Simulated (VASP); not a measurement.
Crystal: Pt.

```
Pt
1.0
     2.89377    0.00000    0.00000
    -1.44689    2.50608    0.00000
     0.00000    0.00000    9.33299
Pt
4
Cartesian
  0.0000 0.0000 0.0000
  0.0000 0.0000 4.6665
  0.0000 1.6707 6.9997
  1.4469 0.8354 2.3332
```

```yaml
Program: VASP 6.6.1
Task: relaxation of cell and atoms
Functional: r2SCAN
Potentials_or_basis: VASP PAW PBE potentials, release 64 (Pt)
Cutoff: 600 eV
k_mesh: 6 × 6 × 2
Occupations: gaussian, width 0.1 eV
Spin: no spin polarisation
```

At the start: pressure -20.1 GPa; volume 16.92 Å³/atom.

Q: How do energy, volume and symmetry change on relaxing?

A: Over 11 steps the energy falls by 123.6 meV/atom and the volume is 15.35 Å³/atom (-9.3 %); space group P6_3/mmc (No. 194, to 0.05 Å).

The path:
```
step  energy change (eV)  largest force (eV/Å)  pressure (GPa)  volume (Å³)
   1              0.0000                0.0000          -20.10        67.68
   2              2.9363                0.0000          112.36        48.93
   3             -0.4494                0.0000           -1.45        61.72
   4             -0.4514                0.0000           -0.28        61.45
   5             -0.4517                0.0000            0.33        61.31
   6             -0.4860                0.0000            0.61        61.22
   7             -0.4856                0.0000            1.63        61.09
   8             -0.4935                0.0000            0.95        61.17
   9             -0.4937                0.0000            1.04        61.16
  10             -0.4892                0.0000           -2.61        62.00
  11             -0.4944                0.0000            0.04        61.38
```

Final structure:
```
Pt
1.0
     2.75505    0.00000    0.00000
    -1.37752    2.38594    0.00000
     0.00000    0.00000    9.33769
Pt
4
Direct
  0.00000 0.00000 0.00000
  0.00000 0.00000 0.50000
  0.33333 0.66667 0.75000
  0.66667 0.33333 0.25000
```

Caveat: the k points lie up to 0.44 Å⁻¹ apart in the final cell; the PAW data sets were made with another functional, which shifts forces and pressure a little.

Run time: the r2SCAN cell relaxation behind this (4 atoms in its input) took 7 min of wall time on one MPI rank of Intel Xeon 6975P-C (Granite Rapids). Command: `mpirun -np 1 vasp_std > vasp.out`. The host was shared with other jobs, which can slow a run.

A closer look at the VASP input:

There is a warning in the output of the VASP run above:

```
Your highest band is occupied at some k-points! Unless you are
performing a calculation for an insulator or semiconductor, without
unoccupied bands, you have included TOO FEW BANDS!! Please increase
the parameter NBANDS in file INCAR to ensure that the highest band
is unoccupied at all k-points. It is always recommended to include
a few unoccupied bands to accelerate the convergence of
molecular-dynamics runs (even for insulators or semiconductors),
since the presence of unoccupied bands improves wavefunction
prediction and helps to suppress 'band-crossings'.
```

With 24 bands the highest one wasn't always empty. A run without an empty band can't tell whether further states should be occupied, and if they should, its results are off.

The run was repeated with this line in the INCAR, and nothing else changed:

```
NBANDS = 34
```

The warning no longer appears.

|  | first run | second run |
| --- | --- | --- |
| relaxed volume per atom (Å³) | 15.35 | 15.35 |
| relaxed length of the first cell vector (Å) | 2.755 | 2.756 |
| relaxed length of the third cell vector (Å) | 9.338 | 9.333 |

Here the values hardly move, which could only be known by checking.

Both runs used VASP 6.6.1, the later one in a build with local bug fixes. The second took 9.2 min on one core of an Intel Xeon 6975P-C, on a shared host.
